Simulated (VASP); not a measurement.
Runs of VASP 6.6.1 on PmSe. Symmetry: F-43m, No. 216, cubic system. Conventional cell: a = 6.446 Å, b = 6.446 Å, c = 6.446 Å, α = 90.00°, β = 90.00°, γ = 90.00°. Pm (site symmetry -43m) has 4 Se at 2.79 Å as nearest neighbours. Around Se (site symmetry -43m) lie 4 Pm at 2.79 Å. The cell comes from a database or a generator and needn't be the stable form of this composition.

```csv
level,spin,U,fixed moment (μB),supercell,gap on the mesh (eV),pressure (GPa),moment (μB)
LDA+U,"collinear, ferromagnetic start",Pm f U = 6 eV,-,-,metal,1.7,4.67
LDA+U,"collinear, zero start",Pm f U = 4 eV,-,-,metal,2.1,4.87
LDA+U,"collinear, ferromagnetic start",Pm f U = 6 eV,3,-,-,0.5,3.00
LDA+U,"collinear, random start",Pm f U = 6 eV,-,-,metal,1.6,4.67
LDA+U,off,Pm f U = 4 eV,-,-,metal,-0.3,-
LDA+U,"collinear, ferromagnetic start",Pm f U = 4 eV,0,-,-,(b),0.00
LDA+U,"collinear, ferromagnetic start",Pm f U = 4 eV,-,-,metal,(c),4.91
LDA+U,"collinear, antiferromagnetic start",Pm f U = 4 eV,-,"[1, 0, 0, 0, 1, 0, 0, 0, 2]",0.07,4.8,0.00
LDA+U,"collinear, random start",Pm f U = 4 eV,-,-,metal,1.7,0.93
PBE+U,"collinear, ferromagnetic start",Pm f U = 5 eV,-,-,metal,5.8,(a)
```

Alike in all rows: task single point; potentials or basis VASP PAW PBE potentials, recommended; cell as given; k mesh 5 × 5 × 5; cutoff (eV) 520; smearing gaussian 0.05 eV.

Question: Fill in the values left out.

Answer: (a) 5.00; (b) 1.2; (c) 2.5.

Caveats: the magnetic or orbital state may not be the lowest (some runs); the potentials were made for another functional, which shifts forces and pressure (some runs); the total moment is fixed, so each spin has its own Fermi level (some runs).

A k mesh can miss the band edges, and rows without SOC leave out spin-orbit coupling on Pm, Se.

Wall-clock times: LDA+U single point (9 runs, 2 to 4 atoms), 30 s to 13 min each; PBE+U single point (2 atoms), 2.2 min. They ran on one MPI rank of Intel Xeon Platinum 8375C (Ice Lake). Launch command: `mpirun -np 1 vasp_std > vasp.out`. This isn't a like-for-like benchmark. The hosts were shared with other jobs, which can slow a run.

Follow-up:

There is a warning in the output of one of the VASP runs behind these results (PmSe, LDA+U, 5×5×5 mesh):

```
Your highest band is occupied at some k-points! Unless you are
performing a calculation for an insulator or semiconductor, without
unoccupied bands, you have included TOO FEW BANDS!! Please increase
the parameter NBANDS in file INCAR to ensure that the highest band
is unoccupied at all k-points. It is always recommended to include
a few unoccupied bands to accelerate the convergence of
molecular-dynamics runs (even for insulators or semiconductors),
since the presence of unoccupied bands improves wavefunction
prediction and helps to suppress 'band-crossings'.
```

With 14 bands the highest one wasn't always empty. A run without an empty band can't tell whether further states should be occupied, and if they should, its results are off.

So the calculation was run again with this line in the INCAR, and nothing else changed:

```
NBANDS = 20
```

The warning no longer appears.

|  | first run | second run |
| --- | --- | --- |
| energy per atom, σ → 0 (eV) | -6.8970 | -6.7669 |
| pressure (GPa) | 2.08 | 2.55 |
| size of the cell's net moment (μB) | 4.87 | 4.91 |

With the change the energy per atom rises by 0.1301 eV and the pressure rises by 0.47 GPa. The second run ends at a higher free energy than the first, so it may have settled in another state. The other settings and the input cell are as before, and weren't tested.

Both runs used VASP 6.6.1, the later one in a build with local bug fixes that don't change this comparison. The second took 48 s on one core of an Intel Xeon 6975P-C, on a shared host.
